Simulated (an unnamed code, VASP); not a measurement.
# WS2: VASP beside the unnamed code, part 2 of 2

Aim: how closely do two programs agree when they are given the same cell, functional and k mesh? The cell is taken from a series of runs on this material, whose earlier steps may have relaxed, scaled, displaced or heated it; both programs get it as it stands.

VASP 6.6.1 and the unnamed code.

So far: The starting structure; the unnamed code: zone-centre phonons, LDA.

### 3. VASP: zone-centre phonons, LDA

Level of this step: LDA, no spin polarisation; plane waves and PAW (W, S) (VASP).

The same cell, functional (in two slightly different forms), mesh and smearing now go to VASP, with its own data sets.

Lines of VASP's logs that name or quote its potential files are left out.

The input, INCAR:

```
SYSTEM = WS2
PREC = Accurate
ENCUT = 600
EDIFF = 1E-08
NELM = 120
ISMEAR = 0
SIGMA = 0.27211
LREAL = .FALSE.
ALGO = Normal
GGA = CA
NBANDS = 15
LASPH = .TRUE.
LORBIT = 11
LWAVE = .FALSE.
LCHARG = .FALSE.
ISIF = 2
LDIPOL = .TRUE.
IDIPOL = 3
DIPOL = 0.5 0.5 0.5
LVHAR = .TRUE.
IBRION = 8
GGA_COMPAT = .FALSE.
NELMDL = -8
KPAR = 2
```

The input, POSCAR:

```
WS2
1.0
    3.1138999373      0.0000000000      0.0000000000
   -1.5569499687      2.6967164506      0.0000000000
    0.0000000000      0.0000000000     15.8999999992
W S
1 2
Direct
    0.0000000000      0.0000000000      0.5000000000
    0.3333333333      0.6666666667      0.6000207738
    0.6666666667      0.3333333333      0.3999792262
```

The input, KPOINTS:

```
Automatic mesh
0
Gamma
15 15 1
0 0 0
```

The projector-augmented-wave data sets are W and S (LDA family, release 64).

Run with:

```sh
$ mpirun -np 2 vasp_std
```

Log:

```text
[banner, memory and clock lines left out]
running    2 mpi-ranks, on    1 nodes
 distrk:  each k-point on    1 cores,    2 groups
 distr:  one band on    1 cores,    1 groups

 POSCAR found type information on POSCAR W S
 POSCAR found :  2 types and       3 ions
 LDA part: xc-table for (Slater(with rela. corr.)+CA(PZ))
 , standard interpolation
 POSCAR, INCAR and KPOINTS ok, starting setup
 FFT: planning ... GRIDC
 FFT: planning ... GRID_SOFT
 FFT: planning ... GRID
 WAVECAR not read
 entering main loop
       N       E                     dE             d eps       ncg     rms          rms(c)
DAV:   1     0.125677411920E+03    0.12568E+03   -0.74134E+03   810   0.106E+03
DAV:   2    -0.144592698416E+02   -0.14014E+03   -0.13137E+03  1284   0.201E+02
DAV:   3    -0.265467746289E+02   -0.12088E+02   -0.11920E+02  1153   0.651E+01
DAV:   4    -0.267823667781E+02   -0.23559E+00   -0.23451E+00  1063   0.109E+01
DAV:   5    -0.267895353119E+02   -0.71685E-02   -0.71674E-02  1179   0.179E+00
DAV:   6    -0.267897956034E+02   -0.26029E-03   -0.26028E-03  1087   0.340E-01
DAV:   7    -0.267898062861E+02   -0.10683E-04   -0.10683E-04  1210   0.656E-02
DAV:   8    -0.267898067072E+02   -0.42109E-06   -0.42099E-06  1052   0.125E-02    0.281E+01
DAV:   9    -0.256468449051E+02    0.11430E+01   -0.35732E+00  1174   0.135E+01    0.124E+01
DAV:  10    -0.255493040398E+02    0.97541E-01   -0.21108E+00  1014   0.110E+01    0.679E+00
DAV:  11    -0.253427116939E+02    0.20659E+00   -0.36461E-01   979   0.518E+00    0.966E-01
DAV:  12    -0.253446021404E+02   -0.18904E-02   -0.55215E-02  1090   0.158E+00    0.380E-01
DAV:  13    -0.253427881632E+02    0.18140E-02   -0.72800E-03  1006   0.604E-01    0.157E-01
DAV:  14    -0.253428701513E+02   -0.81988E-04   -0.69559E-04  1069   0.222E-01    0.643E-02
[...]
DAV:  19    -0.253431750176E+02   -0.81391E-04   -0.10461E-05  1013   0.167E-02    0.495E-03
DAV:  20    -0.253432173815E+02   -0.42364E-04   -0.19353E-06   937   0.750E-03    0.375E-03
DAV:  21    -0.253432389618E+02   -0.21580E-04   -0.73977E-07   950   0.400E-03    0.225E-03
DAV:  22    -0.253432497035E+02   -0.10742E-04   -0.75574E-07   978   0.414E-03    0.211E-03
DAV:  23    -0.253432510953E+02   -0.13918E-05   -0.42773E-08   943   0.115E-03    0.113E-03
DAV:  24    -0.253432515093E+02   -0.41398E-06   -0.83769E-09   814   0.381E-04    0.329E-04
DAV:  25    -0.253432516843E+02   -0.17503E-06   -0.74678E-09   764   0.377E-04    0.106E-04
DAV:  26    -0.253432516939E+02   -0.95856E-08   -0.54289E-10   839   0.181E-04
   1 F= -.25343252E+02 E0= -.25321369E+02  d E =-.437648E-01
 Linear response reoptimize wavefunctions to high precision
DAV:   1    -0.253432517035E+02   -0.95702E-08   -0.37146E-10   707   0.866E-05
DAV:   2    -0.253432517036E+02   -0.59117E-10   -0.26429E-11   797   0.381E-05
 Linear response DOF=           4
 Linear response progress:
  Degree of freedom:   1/  4
       N       E                     dE             d eps       ncg     rms          rms(c)
RMM:   1    -0.113953046021E+00   -0.11395E+00   -0.96122E-02  3640   0.180E+00
RMM:   2    -0.111016734204E+00    0.29363E-02   -0.33681E-03  3046   0.351E-01    0.133E-01
RMM:   3    -0.110611903925E+00    0.40483E-03   -0.26943E-04  3127   0.903E-02    0.753E-02
RMM:   4    -0.110538800429E+00    0.73103E-04   -0.26513E-04  3083   0.974E-02    0.108E-02
RMM:   5    -0.110561679696E+00   -0.22879E-04   -0.46864E-06  3424   0.143E-02    0.318E-03
RMM:   6    -0.110568573110E+00   -0.68934E-05   -0.31272E-07  3321   0.319E-03    0.115E-03
RMM:   7    -0.110570575044E+00   -0.20019E-05   -0.43223E-08  3444   0.104E-03    0.381E-04
RMM:   8    -0.110570492325E+00    0.82718E-07   -0.16496E-07  3473   0.628E-04    0.869E-05
RMM:   9    -0.110570332247E+00    0.16008E-06   -0.16274E-07  3507   0.190E-04    0.446E-05
RMM:  10    -0.110570165637E+00    0.16661E-06    0.10799E-08  3562   0.473E-05    0.604E-06
RMM:  11    -0.110570167505E+00   -0.18683E-08   -0.12702E-08  3664   0.137E-05    0.204E-06
 first order change of Fermi-energy   0.15327E-04
 force on displaced ion       1 direction 1 :  -9.676   0.000   0.000
 Linear response progress:
  Degree of freedom:   2/  4
       N       E                     dE             d eps       ncg     rms          rms(c)
RMM:   1    -0.242698327583E+00   -0.24270E+00   -0.32874E-01  2267   0.303E+00
RMM:   2    -0.166048442811E+00    0.76650E-01   -0.29647E-02  1411   0.104E+00    0.476E-01
RMM:   3    -0.149144461258E+00    0.16904E-01   -0.60737E-02  1486   0.852E-01    0.304E-01
RMM:   4    -0.143948291976E+00    0.51962E-02   -0.57907E-03  1325   0.347E-01    0.107E-01
RMM:   5    -0.143992833076E+00   -0.44541E-04   -0.97694E-04  1350   0.150E-01    0.756E-02
RMM:   6    -0.144480366859E+00   -0.48753E-03   -0.14676E-04  1411   0.584E-02    0.176E-02
RMM:   7    -0.144536596736E+00   -0.56230E-04   -0.19994E-05  1370   0.204E-02    0.807E-03
RMM:   8    -0.144800158941E+00   -0.26356E-03   -0.23438E-05  1362   0.184E-02    0.619E-03
RMM:   9    -0.144892849730E+00   -0.92691E-04   -0.52317E-06  1443   0.838E-03    0.364E-03
RMM:  10    -0.145001475290E+00   -0.10863E-03   -0.61762E-06  1459   0.767E-03    0.264E-03
RMM:  11    -0.145064244489E+00   -0.62769E-04   -0.71981E-07  1498   0.429E-03    0.121E-03
RMM:  12    -0.145121318698E+00   -0.57074E-04   -0.64477E-07  1510   0.434E-03    0.402E-04
RMM:  13    -0.145133550034E+00   -0.12231E-04    0.28516E-06  1499   0.147E-03    0.263E-04
RMM:  14    -0.145136189674E+00   -0.26396E-05    0.17897E-07  1483   0.519E-04    0.198E-04
RMM:  15    -0.145137135238E+00   -0.94556E-06    0.48491E-07  1440   0.323E-04    0.253E-05
RMM:  16    -0.145137210418E+00   -0.75179E-07    0.12039E-07  1493   0.912E-05    0.206E-05
RMM:  17    -0.145137251135E+00   -0.40718E-07    0.57666E-08  1439   0.414E-05    0.937E-06
RMM:  18    -0.145137217338E+00    0.33797E-07   -0.53374E-10  1482   0.167E-05    0.259E-06
RMM:  19    -0.145137204680E+00    0.12658E-07    0.42534E-09  1383   0.806E-06    0.556E-07
RMM:  20    -0.145137202829E+00    0.18509E-08    0.28262E-09  1129   0.492E-06    0.622E-07
 first order change of Fermi-energy  -0.25351E-02
 force on displaced ion       1 direction 3 :  -0.000  -0.000 -19.282
 Linear response progress:
  Degree of freedom:   3/  4
       N       E                     dE             d eps       ncg     rms          rms(c)
RMM:   1    -0.921746312066E-01   -0.92175E-01    0.27769E-04  8074   0.206E+00
RMM:   2    -0.911988365409E-01    0.97579E-03   -0.23242E-03  5524   0.361E-01    0.127E-01
RMM:   3    -0.914742651547E-01   -0.27543E-03   -0.16723E-04  5568   0.766E-02    0.706E-02
RMM:   4    -0.918304197868E-01   -0.35615E-03   -0.10592E-04  5708   0.526E-02    0.137E-02
RMM:   5    -0.917736440754E-01    0.56776E-04   -0.47145E-06  6011   0.129E-02    0.475E-03
RMM:   6    -0.917569946403E-01    0.16649E-04   -0.15777E-07  6165   0.335E-03    0.282E-03
RMM:   7    -0.917660433740E-01   -0.90487E-05   -0.50627E-08  6039   0.129E-03    0.709E-04
RMM:   8    -0.917663119409E-01   -0.26857E-06   -0.10966E-08  6291   0.328E-04    0.292E-04
RMM:   9    -0.917660467300E-01    0.26521E-06   -0.10123E-08  6306   0.770E-05    0.197E-04
RMM:  10    -0.917656457639E-01    0.40097E-06   -0.29392E-08  6144   0.535E-05    0.332E-05
RMM:  11    -0.917656944548E-01   -0.48691E-07   -0.16152E-08  6549   0.207E-05    0.718E-06
RMM:  12    -0.917656992696E-01   -0.48148E-08    0.36759E-08  6399   0.967E-06    0.437E-06
 first order change of Fermi-energy   0.13688E-03
 force on displaced ion       2 direction 1 :  -7.106   0.007   0.001
 Linear response progress:
  Degree of freedom:   4/  4
       N       E                     dE             d eps       ncg     rms          rms(c)
RMM:   1    -0.278829352990E+00   -0.27883E+00   -0.24780E-01  2384   0.347E+00
RMM:   2    -0.162313923025E+00    0.11652E+00   -0.51818E-02  1409   0.128E+00    0.549E-01
RMM:   3    -0.144346939319E+00    0.17967E-01   -0.66683E-02  1552   0.880E-01    0.420E-01
RMM:   4    -0.138385536877E+00    0.59614E-02   -0.57583E-03  1311   0.349E-01    0.181E-01
RMM:   5    -0.138601092951E+00   -0.21556E-03   -0.75528E-04  1345   0.135E-01    0.809E-02
RMM:   6    -0.139213978192E+00   -0.61289E-03   -0.67029E-05  1437   0.393E-02    0.201E-02
RMM:   7    -0.139378905081E+00   -0.16493E-03   -0.14534E-05  1380   0.185E-02    0.129E-02
RMM:   8    -0.139589930038E+00   -0.21102E-03   -0.70405E-06  1369   0.114E-02    0.616E-03
RMM:   9    -0.139976716558E+00   -0.38679E-03   -0.20236E-05  1462   0.158E-02    0.490E-03
RMM:  10    -0.140163329352E+00   -0.18661E-03   -0.67718E-06  1498   0.843E-03    0.217E-03
RMM:  11    -0.140348253389E+00   -0.18492E-03   -0.81831E-06  1485   0.739E-03    0.156E-03
RMM:  12    -0.140355527361E+00   -0.72740E-05   -0.65108E-07  1449   0.188E-03    0.803E-04
RMM:  13    -0.140414502174E+00   -0.58975E-04   -0.14106E-06  1556   0.337E-03    0.250E-04
RMM:  14    -0.140417722585E+00   -0.32204E-05   -0.12018E-06  1486   0.641E-04    0.130E-04
RMM:  15    -0.140419958015E+00   -0.22354E-05    0.71001E-07  1476   0.294E-04    0.761E-05
RMM:  16    -0.140420607264E+00   -0.64925E-06    0.29708E-07  1487   0.115E-04    0.384E-05
RMM:  17    -0.140420368622E+00    0.23864E-06    0.41702E-08  1455   0.516E-05    0.137E-05
RMM:  18    -0.140420342077E+00    0.26545E-07   -0.68110E-08  1531   0.223E-05    0.359E-06
RMM:  19    -0.140420262981E+00    0.79097E-07    0.94364E-09  1437   0.178E-05    0.488E-06
RMM:  20    -0.140420239089E+00    0.23891E-07    0.25557E-08  1397   0.122E-05    0.360E-06
RMM:  21    -0.140420305546E+00   -0.66456E-07    0.31211E-09  1439   0.123E-05    0.206E-06
RMM:  22    -0.140420314157E+00   -0.86111E-08    0.13115E-08  1305   0.923E-06    0.123E-06
 first order change of Fermi-energy  -0.49533E+00
 force on displaced ion       2 direction 3 :  -0.000  -0.000 -19.074
 Linear response finished
```

OUTCAR, selected parts (step 3):

```text
ion  position               nearest neighbor table
   1  0.000  0.000  0.500-   2 2.40   3 2.40   3 2.40   2 2.40   3 2.40   2 2.40
   2  0.333  0.667  0.600-   1 2.40   1 2.40   1 2.40
   3  0.667  0.333  0.400-   1 2.40   1 2.40   1 2.40

  LATTYP: Found a hexagonal cell.
 ALAT       =     3.1138999373
 C/A-ratio  =     5.1061371012

 Subroutine GETGRP returns: Found 12 space group operations
 (whereof 12 operations were pure point group operations)

The static configuration has the point symmetry D_3d.

 Found     27 irreducible k-points:

   k-points           NKPTS =     27   k-points in BZ     NKDIM =     27   number of bands    NBANDS=     15

   dimension x,y,z NGX =    28 NGY =   28 NGZ =  128
   dimension x,y,z NGXF=    56 NGYF=   56 NGZF=  256

   ENCUT  =  600.0 eV  44.10 Ry    6.64 a.u.   6.22  6.22 31.76*2*pi/ulx,y,z

   NELECT =      18.0000    total number of electrons

 k-points in reciprocal lattice and weights: Automatic mesh
   0.00000000  0.00000000  0.00000000       0.004
   0.06666667  0.00000000  0.00000000       0.027
   0.13333333 -0.00000000  0.00000000       0.027
   0.20000000  0.00000000  0.00000000       0.027
   0.26666667 -0.00000000  0.00000000       0.027
   0.33333333  0.00000000  0.00000000       0.027
   0.40000000  0.00000000  0.00000000       0.027
   0.46666667 -0.00000000  0.00000000       0.027
   0.06666667  0.06666667  0.00000000       0.027
[...]
0.33333333  0.26666667  0.00000000       0.053
   0.33333333  0.33333333  0.00000000       0.009

 dipolmoment           0.000000      0.000000     -0.000000 electrons x Angstroem

 average (electrostatic) potential at core
       1 -47.2896       2 -93.1814       3 -93.1814

  Total       -0.0035399     -0.0035399      0.1373559      0.0000000      0.0000000      0.0000000
  in kB       -0.0424780     -0.0424780      1.6482412      0.0000000      0.0000000      0.0000000
  external PRESSURE =       0.5210951 kB  Pullay stress =       0.0000000 kB

  energy-cutoff  :      600.00
  volume of cell :      133.52
      direct lattice vectors                 reciprocal lattice vectors
     3.113899937  0.000000000  0.000000000     0.321140698  0.185410669  0.000000000
    -1.556949969  2.696716451  0.000000000     0.000000000  0.370821337  0.000000000
     0.000000000  0.000000000 15.899999999     0.000000000  0.000000000  0.062893082

 POSITION                                       TOTAL-FORCE (eV/Angst)
 -----------------------------------------------------------------------------------
      0.00000      0.00000      7.95000        -0.000000      0.000000      0.000000
     -0.00000      1.79781      9.54033        -0.000000      0.000000      0.045778
      1.55695      0.89891      6.35967         0.000000     -0.000000     -0.045778
 -----------------------------------------------------------------------------------
    total drift:                               -0.000000      0.000000     -0.000000

 Eigenvectors and eigenvalues of the dynamical matrix
 ----------------------------------------------------

   1 f  =   13.642472 THz    85.718177 2PiTHz  455.063871 cm-1    56.420704 meV
             X         Y         Z           dx          dy          dz
      0.000000  0.000000  7.950000     0.000000   -0.000000   -0.390732
     -0.000000  1.797811  9.540330     0.000000   -0.000000    0.650895
      1.556950  0.898905  6.359670    -0.000000    0.000000    0.650895

   2 f  =   11.556414 THz    72.611091 2PiTHz  385.480481 cm-1    47.793467 meV
             X         Y         Z           dx          dy          dz
      0.000000  0.000000  7.950000     0.000000   -0.000000    0.000000
     -0.000000  1.797811  9.540330     0.000000   -0.000000    0.707107
      1.556950  0.898905  6.359670    -0.000000    0.000000   -0.707107

   3 f  =    8.448372 THz    53.082689 2PiTHz  281.807366 cm-1    34.939645 meV
             X         Y         Z           dx          dy          dz
      0.000000  0.000000  7.950000     0.000000   -0.000000    0.000000
     -0.000000  1.797811  9.540330     0.253711   -0.660023   -0.000000
      1.556950  0.898905  6.359670    -0.253711    0.660023    0.000000

   4 f  =    8.448372 THz    53.082689 2PiTHz  281.807366 cm-1    34.939645 meV
             X         Y         Z           dx          dy          dz
      0.000000  0.000000  7.950000    -0.000000    0.000000   -0.000000
     -0.000000  1.797811  9.540330    -0.660023   -0.253711    0.000000
      1.556950  0.898905  6.359670     0.660023    0.253711   -0.000000

   5 f  =    7.057205 THz    44.341728 2PiTHz  235.403028 cm-1    29.186243 meV
             X         Y         Z           dx          dy          dz
      0.000000  0.000000  7.950000    -0.182337    0.474358   -0.000000
     -0.000000  1.797811  9.540330     0.218502   -0.568441    0.000000
      1.556950  0.898905  6.359670     0.218502   -0.568441   -0.000000

   6 f  =    7.057205 THz    44.341728 2PiTHz  235.403028 cm-1    29.186243 meV
             X         Y         Z           dx          dy          dz
      0.000000  0.000000  7.950000     0.474358    0.182337    0.000000
     -0.000000  1.797811  9.540330    -0.568441   -0.218502   -0.000000
      1.556950  0.898905  6.359670    -0.568441   -0.218502    0.000000

   7 f/i=    0.002847 THz     0.017888 2PiTHz    0.094965 cm-1     0.011774 meV
             X         Y         Z           dx          dy          dz
      0.000000  0.000000  7.950000     0.848255   -0.148998   -0.000000
     -0.000000  1.797811  9.540330     0.353930   -0.062169   -0.000000
      1.556950  0.898905  6.359670     0.353930   -0.062169   -0.000000

   8 f/i=    0.002847 THz     0.017888 2PiTHz    0.094965 cm-1     0.011774 meV
             X         Y         Z           dx          dy          dz
      0.000000  0.000000  7.950000    -0.148998   -0.848255    0.000000
     -0.000000  1.797811  9.540330    -0.062169   -0.353930    0.000000
      1.556950  0.898905  6.359670    -0.062169   -0.353930    0.000000

   9 f/i=    1.812242 THz    11.386649 2PiTHz   60.449871 cm-1     7.494825 meV
             X         Y         Z           dx          dy          dz
      0.000000  0.000000  7.950000     0.000000   -0.000000    0.920505
     -0.000000  1.797811  9.540330     0.000000   -0.000000    0.276289
      1.556950  0.898905  6.359670     0.000000   -0.000000    0.276289

 ELASTIC MODULI CONTR FROM IONIC RELAXATION (kBar)
 Direction    XX          YY          ZZ          XY          YZ          ZX
 --------------------------------------------------------------------------------
 XX        -430.0014   -219.9222   -587.1676      0.0000    246.3766     -0.0000
 YY        -219.9222   -430.0014   -587.1676      0.0000   -246.3766      0.0000
 ZZ        -587.1676   -587.1676  -1060.9425      0.0000      0.0000      0.0000
 XY           0.0000      0.0000      0.0000   -105.0396      0.0000    228.9703
 YZ         246.3766   -246.3766      0.0000      0.0000   -577.8911      0.0000
 ZX          -0.0000      0.0000      0.0000    228.9703      0.0000   -499.1204
 --------------------------------------------------------------------------------

 vacuum level on the upper side and lower side of the slab         4.634         4.634
```

This run has no spin polarisation, so a moment on W, if there is one, isn't seen. Energies printed during the response cycles are not total energies of the cell. The data set W keeps the semicore shell frozen, which is cheaper and a little less accurate.

### 4. Differences

Known differences besides the potentials themselves: the two LDA forms differ slightly; the unnamed code cuts the interaction across the vacuum, VASP repeats the sheet with a dipole correction (LDIPOL); the data sets hold 26 valence electrons in the unnamed code (on norm-conserving files, of PseudoDojo where its log says so) and 18 in VASP; the cutoff is 789.13 eV in the unnamed code and 600 eV in VASP; VASP's log shows a relativistic correction to its local exchange, the unnamed code's none; the unnamed code's log warns that its cutoff lies below the recommended one. Total energies have different zeros and are not compared.

Compared:

```csv
quantity,unnamed code,VASP,difference
frequency 9 of the sorted lists (cm⁻¹),387.9,455.1,-67.2
```

That frequency is where the two lists differ most. Here are all the zone-centre modes by rising frequency (cm⁻¹; imaginary ones negative). Three are rigid translations and should lie at zero:

| program | modes |
| --- | --- |
| unnamed code | 0.0, 0.0, 0.0, 232.7, 232.7, 279.2, 279.2, 379.6, 387.9 |
| VASP | -60.4, -0.1, -0.1, 235.4, 235.4, 281.8, 281.8, 385.5, 455.1 |

Not compared: the zone-centre modes one by one (VASP has an acoustic mode far from zero). Where the cell holds vacuum, a pressure given here is an average over it and none of the material.

### 5. What came out

```
difference in frequency 9 of the sorted lists (zone-centre phonons, LDA) : -67 cm⁻¹
```

In words: The difference in frequency 9 of the sorted lists is -67 cm⁻¹ (zone-centre phonons, LDA). The data sets hold unlike numbers of valence electrons (26 in the unnamed code and 18 in VASP), so part of the differences may come from the potentials. What causes the difference of the zone-centre phonons, LDA pair stays open here; the unnamed code's own log doubts the convergence of this run. How closely two codes agree says nothing of how well the functional describes the real material.

### Correction: the dipole correction in a response run

The input of VASP's phonon run in step 3 combines linear response (IBRION = 8) with the dipole correction (LDIPOL). VASP doesn't warn of that, but in this version the combination can spoil the modes that move atoms along the normal. The modes show it: a free slab can be moved in any direction at no cost, so three of them must be zero, yet only two lie within 10 cm⁻¹ of zero.

The rerun leaves the dipole correction out. Changes to INCAR:

```diff
-LDIPOL = .TRUE.
-IDIPOL = 3
-DIPOL = 0.5 0.5 0.5
-LVHAR = .TRUE.
```

Before and after:

| run | LDIPOL |
| --- | --- |
| first run | on |
| rerun | off |
| finite displacements | on |

The modes in cm⁻¹, with imaginary ones negative and each column sorted, so that a row need not be the same vibration throughout:

| no. | first run | rerun | finite displacements | unnamed code, unchanged |
| --- | --- | --- | --- | --- |
| 1 | -60.4 | -0.1 | -0.1 | 0.0 |
| 2 | -0.1 | -0.1 | -0.1 | 0.0 |
| 3 | -0.1 | -0.1 | 0.0 | 0.0 |
| 4 | 235.4 | 235.4 | 235.0 | 232.7 |
| 5 | 235.4 | 235.4 | 235.0 | 232.7 |
| 6 | 281.8 | 281.8 | 281.7 | 279.2 |
| 7 | 281.8 | 281.8 | 281.7 | 279.2 |
| 8 | 385.5 | 385.5 | 385.4 | 379.6 |
| 9 | 455.1 | 390.0 | 389.9 | 387.9 |

Finite displacements (IBRION = 6) are an independent check, and do work with the dipole correction. Row by row, the rerun and that check differ by at most 0.5 cm⁻¹. Differences are taken before rounding. The first run was on 2 MPI ranks of Intel Xeon Platinum 8488C (Sapphire Rapids), shared host. The new runs used another build of VASP 6.6.1, on 2 MPI ranks of AMD EPYC (Zen 4) in a virtual machine, shared host.

Row by row, the first run and the rerun differ most at no. 1 (-60.4 against -0.1 cm⁻¹) and no. 9 (455.1 against 390.0 cm⁻¹). Row by row, the rerun and the unnamed code differ by at most 6.0 cm⁻¹. The new values replace the first ones. The other numbers above are still those of the first settings.

[Lines on the potential files, build, host, timing and source positions are cut from VASP's logs without a mark.]

[Logs are printed without paths, hosts, clocks, repeated set-up lines and the standing remarks that a program may print on its own settings, such as how far it seeks lower states.]

[Hosts, paths, dates, database ids (printed as entryN), source tags and the programs' standing remarks are cut or masked in the printed files.]

[VASP runs that did not converge can be left out without a line of their own.]
